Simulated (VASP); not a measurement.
Wanted: the native input for a VASP 6.6.1 run.

```
Task                   : single point
Functional             : PBE
Potentials or basis    : VASP PAW PBE potentials, release 64 (Mn_pv)
Cutoff                 : 520 eV
k mesh                 : 10 × 10 × 1
Occupations            : fermi-dirac, width 0.05 eV
Spin                   : collinear spin, ferromagnetic start
Starting moments       : [4.0, 4.0, 4.0, 4.0, 4.0, 4.0] μB
Dipole correction      : yes
Further INCAR settings : ALGO = Normal; EDIFF = 1e-07; NBANDS = 52
```

The structure of Mn lies in POSCAR:

```
Mn
1.0
    2.7315534957      0.0000000000      0.0000000000
    0.0000000000      2.7315534957      0.0000000000
    0.0000000000      0.0000000000     24.6575000000
Mn
6
Direct
    0.5000000000      0.5000000000      0.3041670891
    0.0000000000      0.0000000000      0.3825002535
    0.5000000000      0.5000000000      0.4608334178
    0.0000000000      0.0000000000      0.5391665822
    0.5000000000      0.5000000000      0.6174997465
    0.0000000000      0.0000000000      0.6958329109
```

The slab is cut from a database's or a generator's crystal, which needn't be the stable form of the element.

The cell isn't the ideal one: the (1 0 0) slab of Mn, cut from the database cell, not relaxed.

One way to write it, as run:

INCAR

```
ALGO = Normal ; DIPOL = 0.5 0.5 0.500
EDIFF = 1E-7 ; ENCUT = 520
GGA = PE ; IDIPOL = 3
ISIF = 2 ; ISMEAR = -1
ISPIN = 2 ; LASPH = T
LCHARG = T ; LDIPOL = T
LELF = T ; LMAXMIX = 4
LORBIT = 11 ; LREAL = F
LVACPOTAV = T ; LVHAR = T
LWAVE = F ; MAGMOM = 4 4 4 4 4 4
NBANDS = 52 ; NELM = 150
PREC = Accurate ; SIGMA = 0.05
```

KPOINTS

```
k-points
0
Gamma
  10 10 1
```

Potentials or basis: VASP PAW PBE potentials, release 64 (Mn_pv).

The run is started by

```bash
$ cat potpaw_PBE.64/Mn_pv/POTCAR > POTCAR
$ mpirun -np 1 vasp_std > vasp.out
```

It gave:

- Largest force: 0.555 eV/Å
- Net moment: 19.73 μB per cell
- Site moments: Mn +3.70, +2.88, +2.84 μB
- Valence electrons inside the program's atomic spheres: Mn 11.49, 11.58, 11.56
- Work function of the upper face: 3.75 eV
- Work function of the lower face: 3.75 eV

Run time: 14 min on 1 thread of Intel(R) Xeon(R) Platinum 8488C (Sapphire Rapids), on a shared host, peak memory 0.49 GiB.

A closer look at the VASP input:

There is a warning in the output of the VASP run above:

```
Your highest band is occupied at some k-points! Unless you are
performing a calculation for an insulator or semiconductor, without
unoccupied bands, you have included TOO FEW BANDS!! Please increase
the parameter NBANDS in file INCAR to ensure that the highest band
is unoccupied at all k-points. It is always recommended to include
a few unoccupied bands to accelerate the convergence of
molecular-dynamics runs (even for insulators or semiconductors),
since the presence of unoccupied bands improves wavefunction
prediction and helps to suppress 'band-crossings'.
```

With 52 bands the highest one wasn't always empty. A run without an empty band can't tell whether further states should be occupied, and if they should, its results are off.

So the calculation was run again with this line in the INCAR, and nothing else changed:

```
NBANDS = 73
```

The warning no longer appears.

|  | first run | second run |
| --- | --- | --- |
| size of the cell's net moment (μB) | 19.73 | 19.76 |
| largest force on an atom (eV/Å) | 0.555 | 0.552 |

Here the values hardly move, which could only be known by checking.

Both runs used VASP 6.6.1, the later one in a build with local bug fixes. The second took 13 min on one core of an Intel Xeon 6975P-C, on a shared host.
